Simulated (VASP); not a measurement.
# Sn3O (Fm-3m) in VASP: notebook

The runs below take Sn3O through relaxation of cell and atoms, single point, with PBE.

Program: VASP 6.6.1. These are calculated values, not measurements. Logs are shortened: lines on timing, memory, paths and dates and some standing lists are left out, and cuts for length are marked.

**1. The crystal as given**

It takes space group Fm-3m (No. 225, cubic). The conventional cell has a = 7.009 Å, b = 7.009 Å, c = 7.009 Å, α = 90.00°, β = 90.00°, γ = 90.00°. Sn (site symmetry m-3m) is surrounded by 8 Sn at 3.04 Å. Around Sn (site symmetry -43m) lie 4 Sn at 3.04 Å and 4 O at 3.04 Å. Around O (site symmetry m-3m) lie 8 Sn at 3.04 Å.

The cell was built by a generator and needn't be a form met in nature.

**2. Relaxation of cell and atoms, PBE**

File INCAR:

```
PREC = Accurate ; ENCUT = 600
EDIFF = 1E-7 ; ISMEAR = 0
SIGMA = 0.1 ; LREAL = F
LASPH = T ; NELM = 100
ALGO = Fast ; ISIF = 3
LWAVE = F ; LCHARG = F
GGA = PE ; IBRION = 2
NSW = 100 ; EDIFFG = -0.01
```

File KPOINTS:

```
regular mesh
0
Gamma
  10 10 10
```

File POSCAR:

```
Sn3O
1.0
    0.0000000000      3.5046254258      3.5046254258
    3.5046254258      0.0000000000      3.5046254258
    3.5046254258      3.5046254258      0.0000000000
Sn O
3 1
Direct
    0.5000000000      0.5000000000      0.5000000000
    0.2500000000      0.2500000000      0.2500000000
    0.7500000000      0.7500000000      0.7500000000
    0.0000000000      0.0000000000      0.0000000000
```

Potentials or basis: VASP PAW PBE potentials, release 64 (Sn_d, O).

On the command line:

```sh
cat potpaw_PBE.64/Sn_d/POTCAR potpaw_PBE.64/O/POTCAR > POTCAR
mpirun -np 1 vasp_std > vasp.out
```

OUTCAR:

```text
PREC = Accurate
   ENCUT = 600
   EDIFF = 1E-7
   ISMEAR = 0
   LREAL = F
   LASPH = T
   NELM = 100
   ISIF = 3
   GGA = PE
   IBRION = 2
   NSW = 100
   EDIFFG = -0.01

 ion  position               nearest neighbor table
   1  0.500  0.500  0.500-   2 3.04   2 3.04   2 3.04   2 3.04   3 3.04   3 3.04   3 3.04   3 3.04

   2  0.250  0.250  0.250-   1 3.04   1 3.04   1 3.04   1 3.04   3 3.50   3 3.50   3 3.50   3 3.50
                             3 3.50   3 3.50
   3  0.750  0.750  0.750-   1 3.04   1 3.04   1 3.04   1 3.04   2 3.50   2 3.50   2 3.50   2 3.50
                             2 3.50   2 3.50
   4  0.000  0.000  0.000-

  LATTYP: Found a face centered cubic cell.
 ALAT       =     7.0092508516

  Lattice vectors:

 A1 = (   0.0000000000,   3.5046254258,   3.5046254258)
 A2 = (   3.5046254258,   0.0000000000,   3.5046254258)
 A3 = (   3.5046254258,   3.5046254258,   0.0000000000)

Analysis of symmetry for initial positions (statically):
=====================================================================
 Subroutine PRICEL returns:
 Original cell was already a primitive cell.

 Routine SETGRP: Setting up the symmetry group for a
 face centered cubic supercell.

 Subroutine GETGRP returns: Found 48 space group operations
 (whereof 48 operations were pure point group operations)
 out of a pool of 48 trial point group operations.

The static configuration has the point symmetry O_h .

Analysis of symmetry for dynamics (positions and initial velocities):
=====================================================================
 Subroutine PRICEL returns:
 Original cell was already a primitive cell.

 Routine SETGRP: Setting up the symmetry group for a
 face centered cubic supercell.

 Subroutine GETGRP returns: Found 48 space group operations
 (whereof 48 operations were pure point group operations)
 out of a pool of 48 trial point group operations.

The dynamic configuration has the point symmetry O_h .

 Subroutine INISYM returns: Found 48 space group operations
 (whereof 48 operations are pure point group operations),
 and found     1 'primitive' translations

----------------------------------------------------------------------------------------

                                     Primitive cell

  volume of cell :      86.0904

  direct lattice vectors                    reciprocal lattice vectors
     0.000000000  3.504625426  3.504625426    -0.142668599  0.142668599  0.142668599
     3.504625426  0.000000000  3.504625426     0.142668599 -0.142668599  0.142668599
     3.504625426  3.504625426  0.000000000     0.142668599  0.142668599 -0.142668599

  length of vectors
     4.956288808  4.956288808  4.956288808     0.247109262  0.247109262  0.247109262

  position of ions in fractional coordinates (direct lattice)
     0.500000000  0.500000000  0.500000000
     0.250000000  0.250000000  0.250000000
     0.750000000  0.750000000  0.750000000
     0.000000000  0.000000000  0.000000000

  ion indices of the primitive-cell ions
   primitive index   ion index
                 1           1
                 2           2
                 3           3
                 4           4

----------------------------------------------------------------------------------------

 KPOINTS: regular mesh

Automatic generation of k-mesh.
 Grid dimensions read from file:
 generate k-points for:   10   10   10

 Generating k-lattice:

  Cartesian coordinates                     Fractional coordinates (reciprocal lattice)
    -0.014266860  0.014266860  0.014266860     0.100000000  0.000000000  0.000000000
     0.014266860 -0.014266860  0.014266860     0.000000000  0.100000000  0.000000000
     0.014266860  0.014266860 -0.014266860     0.000000000  0.000000000  0.100000000

  Length of vectors
     0.024710926  0.024710926  0.024710926

  Shift w.r.t. Gamma in fractional coordinates (k-lattice)
     0.000000000  0.000000000  0.000000000

 Subroutine IBZKPT returns following result:
 ===========================================

 Found     47 irreducible k-points:

 Following reciprocal coordinates:
            Coordinates               Weight
  0.000000  0.000000  0.000000      1.000000
  0.100000  0.000000  0.000000      8.000000
  0.200000  0.000000  0.000000      8.000000
  0.300000  0.000000  0.000000      8.000000
  0.400000  0.000000  0.000000      8.000000
  0.500000  0.000000  0.000000      4.000000
[... 16 lines left out ...]
  0.300000  0.300000  0.000000      6.000000
  0.400000  0.300000  0.000000     24.000000
 [... further k-points ...]
   k-points           NKPTS =     47   k-points in BZ     NKDIM =     47   number of bands    NBANDS=     28
   number of dos      NEDOS =    301   number of ions     NIONS =      4
   total plane-waves  NPLWV =  64000
   dimension x,y,z NGX =    40 NGY =   40 NGZ =   40
   dimension x,y,z NGXF=    80 NGYF=   80 NGZF=   80
   ions per type =               3   1
   NGX,Y,Z   is equivalent  to a cutoff of  13.42, 13.42, 13.42 a.u.
   NGXF,Y,Z  is equivalent  to a cutoff of  26.83, 26.83, 26.83 a.u.
 SYSTEM =  unknown system
   PREC   = accura    normal or accurate (medium, high low for compatibility)
   ISTART =      0    job   : 0-new  1-cont  2-samecut
   ICHARG =      2    charge: 1-file 2-atom 10-const
   ISPIN  =      1    spin polarized calculation?
   LNONCOLLINEAR =      F non collinear calculations
   LSORBIT =      F    spin-orbit coupling
   LASPH  =      T    aspherical Exc in radial PAW
   ENCUT  =  600.0 eV  44.10 Ry    6.64 a.u.   9.90  9.90  9.90*2*pi/ulx,y,z
   NELM   =    100;   NELMIN=  2; NELMDL= -5     # of ELM steps
   EDIFF  = 0.1E-06   stopping-criterion for ELM
   LREAL  =      F    real-space projection
   EDIFFG = -.1E-01   stopping-criterion for IOM
   NSW    =    100    number of steps for IOM
   IBRION =      2    ionic relax: 0-MD 1-quasi-New 2-CG
   NFREE  =      1    steps in history (QN), initial steepest desc. (CG)
   ISIF   =      3    stress and relaxation
   ISYM   =      2    0-nonsym 1-usesym 2-fastsym
   POTIM  = 0.5000    time-step for ionic-motion
   TEBEG  =    0.0;   TEEND  =   0.0 temperature during run
   PSTRESS=    0.0 pullay stress
   NELECT =      48.0000    total number of electrons
   NUPDOWN=      -1.0000    fix difference up-down
   EMIN   =  10.00;   EMAX   =-10.00  energy-range for DOS
   EFERMI =   0.00;   METHOD = LEGACY
   ISMEAR =     0;   SIGMA  =   0.10  broadening in eV -4-tet -1-fermi 0-gaus
   EFERMI_NEDOS =   21; number of points for ismear=-14 and -15
   IALGO  =     68    algorithm
   IMIX   =      4    mixing-type and parameters
     AMIX     =   0.40;   BMIX     =  1.00
     AMIX_MAG =   1.60;   BMIX_MAG =  1.00
  volume/ion in A,a.u.               =      21.52       145.24
  Fermi-wavevector in a.u.,A,eV,Ry     =   1.347422  2.546258 24.702004  1.815546
  Thomas-Fermi vector in A             =   2.475174
   LORBIT       =      0    0 simple, 1 ext, 2 COOP (PROOUT), +10 PAW based schemes
   GGA     = PE    functional components
   LHFCALC =     F    Hartree Fock is set to
   AEXX    =    0.0000 exact exchange contribution
   IVDW    =     0    specifies the selected vdW correction
   LEPSILON=     F    determine dielectric tensor
   LRPA    =     F    only Hartree local field effects (RPA)
 conjugate gradient relaxation of ions
 non-spin polarized calculation
 RMM-DIIS sequential band-by-band and
 Gauss-broadening in eV      SIGMA  =   0.10
  energy-cutoff  :      600.00
  volume of cell :       86.09
 maximum number of plane-waves:      2890
   NGX = 19   NGY = 19   NGZ = 19

--------------------------------------- Ionic step        1  -------------------------------------------

 number of electron      48.0000001 magnetization

 Free energy of the ion-electron system (eV)
  ---------------------------------------------------
  ext. energy  EPLUGINS =         0.00000000
  ---------------------------------------------------
  free energy    TOTEN  =       -16.11704736 eV

  energy without entropy =      -16.11029115  energy(sigma->0) =      -16.11366925

------------------------ aborting loop because EDIFF is reached ----------------------------------------

  FORCE on cell =-STRESS in cart. coord.  units (eV):
  Direction    XX          YY          ZZ          XY          YZ          ZX
  --------------------------------------------------------------------------------------
  -------------------------------------------------------------------------------------
  Total       -0.2215838     -0.2215838     -0.2215838     -0.0000000      0.0000000      0.0000000
  in kB       -4.1237632     -4.1237632     -4.1237632     -0.0000000      0.0000000      0.0000000
  external PRESSURE =      -4.1237632 kB  Pullay stress =       0.0000000 kB

 VOLUME and BASIS-vectors are now :
 -----------------------------------------------------------------------------
  energy-cutoff  :      600.00
  volume of cell :       86.09
      direct lattice vectors                 reciprocal lattice vectors
     0.000000000  3.504625426  3.504625426    -0.142668599  0.142668599  0.142668599
     3.504625426  0.000000000  3.504625426     0.142668599 -0.142668599  0.142668599
     3.504625426  3.504625426  0.000000000     0.142668599  0.142668599 -0.142668599
[... 39 lines left out ...]
 POSITION                                       TOTAL-FORCE (eV/Angst)
 -----------------------------------------------------------------------------------
      3.49526      3.49526      3.49526         0.000000      0.000000      0.000000
      1.74763      1.74763      1.74763         0.000000      0.000000      0.000000
      5.24289      5.24289      5.24289        -0.000000     -0.000000     -0.000000
      0.00000      0.00000      0.00000         0.000000      0.000000      0.000000
 -----------------------------------------------------------------------------------
    total drift:                               -0.000000     -0.000000      0.000000

  FREE ENERGIE OF THE ION-ELECTRON SYSTEM (eV)
  ---------------------------------------------------
  free  energy   TOTEN  =       -16.1177666553 eV

  energy  without entropy=      -16.1111241297  energy(sigma->0) =      -16.11444539

--------------------------------------- Ionic step        3  -------------------------------------------

 number of electron      47.9999997 magnetization

 Free energy of the ion-electron system (eV)
  ---------------------------------------------------
  ext. energy  EPLUGINS =         0.00000000
  ---------------------------------------------------
  free energy    TOTEN  =       -16.11779693 eV

  energy without entropy =      -16.11113571  energy(sigma->0) =      -16.11446632

 E-fermi :   7.6034     XC(G=0): -10.6491

 val. band max:        7.5755261802   @ k =  -0.2000   0.2000   0.0000
 cond. band min:       7.6336901820   @ k =  -0.2000   0.3000   0.1000
 fundamental gap:      0.0581640017
 Fermi energy:         7.6033858156

 k-point     1 :       0.0000    0.0000    0.0000
  band No.  band energies     occupation
      1     -14.0049      2.00000
      2     -14.0049      2.00000
      3     -13.9370      2.00000
      4     -13.9370      2.00000
      5     -13.9370      2.00000
      6     -13.9209      2.00000
[... 20 lines left out ...]
     27       7.2724      2.00000
[... 691 lines left out ...]
      6     -13.8952      2.00000
[... 20 lines left out ...]
     27      10.9166      0.00000
     28      11.3627      0.00000

 [... further k-points ...]

------------------------ aborting loop because EDIFF is reached ----------------------------------------

  FORCE on cell =-STRESS in cart. coord.  units (eV):
  Direction    XX          YY          ZZ          XY          YZ          ZX
  --------------------------------------------------------------------------------------
  -------------------------------------------------------------------------------------
  Total       -0.0007167     -0.0007167     -0.0007167      0.0000000     -0.0000000      0.0000000
  in kB       -0.0134270     -0.0134270     -0.0134270      0.0000000     -0.0000000      0.0000000
  external PRESSURE =      -0.0134270 kB  Pullay stress =       0.0000000 kB

 VOLUME and BASIS-vectors are now :
 -----------------------------------------------------------------------------
  energy-cutoff  :      600.00
  volume of cell :       85.52
      direct lattice vectors                 reciprocal lattice vectors
    -0.000000000  3.496811232  3.496811232    -0.142987415  0.142987415  0.142987415
     3.496811232  0.000000000  3.496811232     0.142987415 -0.142987415  0.142987415
     3.496811232  3.496811232  0.000000000     0.142987415  0.142987415 -0.142987415

 POSITION                                       TOTAL-FORCE (eV/Angst)
 -----------------------------------------------------------------------------------
      3.49681      3.49681      3.49681         0.000000      0.000000     -0.000000
      1.74841      1.74841      1.74841        -0.000000      0.000000      0.000000
      5.24522      5.24522      5.24522        -0.000000     -0.000000      0.000000
      0.00000      0.00000      0.00000         0.000000      0.000000     -0.000000
 -----------------------------------------------------------------------------------
    total drift:                               -0.000000     -0.000000      0.000000

  FREE ENERGIE OF THE ION-ELECTRON SYSTEM (eV)
  ---------------------------------------------------
  free  energy   TOTEN  =       -16.1177969333 eV

  energy  without entropy=      -16.1111357139  energy(sigma->0) =      -16.11446632

 reached required accuracy - stopping structural energy minimisation
```

It took 2.8 min on 1 thread of Intel Xeon 6975P-C (Granite Rapids), shared host; peak memory 0.32 GiB.

What came out:

- Free energy: -16.1178 eV
- Relaxed volume: 21.38 Å³/atom
- Relaxed cell: a = 4.945 Å, b = 4.945 Å, c = 4.945 Å, α = 60.00°, β = 60.00°, γ = 60.00°
- Space group after relaxing (to 0.05 Å): Fm-3m (No. 225)
- Energy gained by relaxing: 0.2 meV/atom
- Ionic steps: 3
- Pressure after relaxing: 0.0 GPa

The path:
| step | energy change (eV) | largest force (eV/Å) | pressure (GPa) | volume (Å³) |
| --- | --- | --- | --- | --- |
| 1 | 0.0000 | 0.0000 | -0.41 | 86.09 |
| 2 | -0.0007 | 0.0000 | 0.09 | 85.40 |
| 3 | -0.0007 | 0.0000 | 0.00 | 85.52 |

Final structure:
```
CELL_PARAMETERS angstrom
0.00000 3.49681 3.49681
3.49681 0.00000 3.49681
3.49681 3.49681 0.00000
ATOMIC_POSITIONS crystal
Sn 0.50000 0.50000 0.50000
Sn 0.25000 0.25000 0.25000
Sn 0.75000 0.75000 0.75000
O 0.00000 0.00000 0.00000
```

Levels at points of the mesh, in eV from the Fermi level:
| k point | band 21 | band 22 | band 23 | band 24 | band 25 | band 26 | band 27 | band 28 |
| --- | --- | --- | --- | --- | --- | --- | --- | --- |
| (0.00, 0.00, 0.00) | -1.89 | -1.63 | -0.76 | -0.76 | -0.76 | -0.33 | -0.33 | -0.33 |
| (0.50, 0.00, 0.00) | -2.31 | -2.01 | -2.01 | -0.69 | 0.96 | 1.80 | 1.80 | 5.03 |
| (0.50, 0.50, 0.00) | -4.28 | -0.55 | -0.11 | -0.11 | 0.95 | 4.21 | 4.21 | 4.77 |

Caveat: the bands computed are all filled at some k points, so no gap is given.

**3. Single point, PBE**

File INCAR:

```
PREC = Accurate ; ENCUT = 520
EDIFF = 1E-7 ; ISMEAR = 0
SIGMA = 0.1 ; LREAL = False
LASPH = True ; NELM = 100
ALGO = Normal ; ISIF = 2
LWAVE = False ; LCHARG = False
GGA = PE ; NBANDS = 32
```

File KPOINTS:

```
regular mesh
0
Gamma
  4 4 4
```

POSCAR is that of step 2.

Potentials or basis: VASP PAW PBE potentials, release 64 (Sn_d, O).

On the command line:

```sh
cat potpaw_PBE.64/Sn_d/POTCAR potpaw_PBE.64/O/POTCAR > POTCAR
mpirun -np 1 vasp_std > vasp.out
```

Run time: 19 s. Hardware: 1 thread of Intel Xeon 6975P-C (Granite Rapids), shared host; peak memory 0.23 GiB.

It converged, with:

```yaml
Free_energy: -16.1617 eV
Pressure: -0.2 GPa
Band_gap_on_the_k_mesh: none (metal or under the smearing width)
```

Levels at points of the mesh, in eV from the Fermi level:
```csv
k point,band 20,band 21,band 22,band 23,band 24,band 25,band 26,band 27,band 28,band 29
"(0.00, 0.00, 0.00)",-2.12,-2.12,-2.07,-1.12,-1.12,-1.12,-0.71,-0.71,-0.71,5.35
"(0.50, 0.00, 0.00)",-2.55,-2.55,-2.38,-2.38,-0.92,0.57,1.47,1.47,4.62,4.79
"(0.50, 0.50, 0.00)",-4.59,-4.59,-0.76,-0.36,-0.36,0.57,3.81,3.81,4.33,5.28
```

Caveat: the k mesh is coarse (spacing up to 0.39 Å⁻¹), so the values aren't converged.

**4. Relaxation of cell and atoms, PBE**

This run uses another cell than the first one, of 24.19 Å³/atom, 1.124 times its volume.

File INCAR:

```
PREC = Accurate
ENCUT = 600
EDIFF = 1E-6
ISMEAR = 0
SIGMA = 0.1
LREAL = F
LASPH = T
NELM = 100
ALGO = Normal
ISIF = 3
LWAVE = F
LCHARG = F
GGA = PE
IBRION = 2
NSW = 90
EDIFFG = -0.04
```

KPOINTS is that of step 3.

File POSCAR:

```
Sn3O
1.0
    0.0000000000      3.6439372876      3.6439372876
    3.6439372876      0.0000000000      3.6439372876
    3.6439372876      3.6439372876      0.0000000000
Sn O
3 1
Direct
    0.5000000000      0.5000000000      0.5000000000
    0.2500000000      0.2500000000      0.2500000000
    0.7500000000      0.7500000000      0.7500000000
    0.0000000000      0.0000000000      0.0000000000
```

On the command line:

```sh
cat potpaw_PBE.64/Sn_d/POTCAR potpaw_PBE.64/O/POTCAR > POTCAR
mpirun -np 1 vasp_std > vasp.out
```

It took 50 s on 1 thread of Intel Xeon 6975P-C (Granite Rapids), shared host; peak memory 0.27 GiB.

Results (log left out):

| Item | Value |
| --- | --- |
| Free energy | -16.1682 eV |
| Relaxed volume | 21.45 Å³/atom |
| Relaxed cell | a = 4.951 Å, b = 4.951 Å, c = 4.951 Å, α = 60.00°, β = 60.00°, γ = 60.00° |
| Space group after relaxing (to 0.05 Å) | Fm-3m (No. 225) |
| Energy gained by relaxing | 55.3 meV/atom |
| Ionic steps | 3 |
| Pressure after relaxing | 0.0 GPa |

The path:
| step | energy change (eV) | largest force (eV/Å) | pressure (GPa) | volume (Å³) |
| --- | --- | --- | --- | --- |
| 1 | 0.0000 | 0.0000 | -5.76 | 96.77 |
| 2 | -0.2201 | 0.0000 | 0.56 | 85.09 |
| 3 | -0.2213 | 0.0000 | 0.00 | 85.81 |

Final structure:
```cif
data_structure
_symmetry_space_group_name_H-M 'P 1'
_symmetry_Int_Tables_number 1
_cell_length_a 4.9508
_cell_length_b 4.9508
_cell_length_c 4.9508
_cell_angle_alpha 60.000
_cell_angle_beta 60.000
_cell_angle_gamma 60.000
_cell_volume 85.81
loop_
_atom_site_label
_atom_site_type_symbol
_atom_site_fract_x
_atom_site_fract_y
_atom_site_fract_z
_atom_site_occupancy
Sn1 Sn 0.50000 0.50000 0.50000 1
Sn2 Sn 0.25000 0.25000 0.25000 1
Sn3 Sn 0.75000 0.75000 0.75000 1
O1 O 0.00000 0.00000 0.00000 1
```

Levels at points of the mesh, in eV from the Fermi level:
```tsv
k point	band 20	band 21	band 22	band 23	band 24	band 25	band 26	band 27	band 28
(0.00, 0.00, 0.00)	-2.13	-2.13	-2.05	-1.13	-1.13	-1.13	-0.71	-0.71	-0.71
(0.50, 0.00, 0.00)	-2.56	-2.56	-2.39	-2.39	-0.92	0.57	1.47	1.47	4.64
(0.50, 0.50, 0.00)	-4.61	-4.61	-0.76	-0.36	-0.36	0.57	3.82	3.82	4.35
```

Caveat: the k mesh is coarse (spacing up to 0.37 Å⁻¹), so the values aren't converged; the bands computed are all filled at some k points, so no gap is given.

**5. Summary**

| task | cell | k mesh | cutoff (eV) | mesh quality | pressure (GPa) | relaxed volume (Å³/atom) |
| --- | --- | --- | --- | --- | --- | --- |
| relaxation of cell and atoms | relaxed | 10 × 10 × 10 | 600 | not flagged | 0.0 | 21.38 |
| single point | Fm-3m, 21.52 Å³/atom | 4 × 4 × 4 | 520 | coarse | -0.2 | - |
| relaxation of cell and atoms | relaxed | 4 × 4 × 4 | 600 | coarse | 0.0 | 21.45 |

Alike in all rows: level PBE; potentials or basis VASP PAW PBE potentials, release 64 (Sn_d, O); no spin polarisation; smearing gaussian 0.1 eV.

Caveats: some runs use coarse meshes; the bands computed are all filled at some k points, so no gap is given (some runs).

Total energies depend on the potentials used, so only differences within one code and one set of settings carry meaning.

Refining the calculation:

The output of one of the VASP runs behind these results (Sn3O, PBE, 4×4×4 mesh) holds a warning:

```
Your highest band is occupied at some k-points! Unless you are
performing a calculation for an insulator or semiconductor, without
unoccupied bands, you have included TOO FEW BANDS!! Please increase
the parameter NBANDS in file INCAR to ensure that the highest band
is unoccupied at all k-points. It is always recommended to include
a few unoccupied bands to accelerate the convergence of
molecular-dynamics runs (even for insulators or semiconductors),
since the presence of unoccupied bands improves wavefunction
prediction and helps to suppress 'band-crossings'.
```

With 28 bands the highest one wasn't always empty. A run without an empty band can't tell whether further states should be occupied, and if they should, its results are off.

So the calculation was run again with this line in the INCAR, all else as before:

```
NBANDS = 40
```

The warning no longer appears.

|  | first run | second run |
| --- | --- | --- |
| energy per atom, σ → 0 (eV) | -4.0408 | -4.0408 |
| relaxed volume per atom (Å³) | 21.45 | 21.45 |
| relaxed length of the first cell vector (Å) | 4.951 | 4.951 |

Here the values hardly move, which could only be known by checking.

Both runs used VASP 6.6.1, the later one in a build with local bug fixes. The second took 128 s on one core of an Intel Xeon Platinum 8259CL, on a shared host.
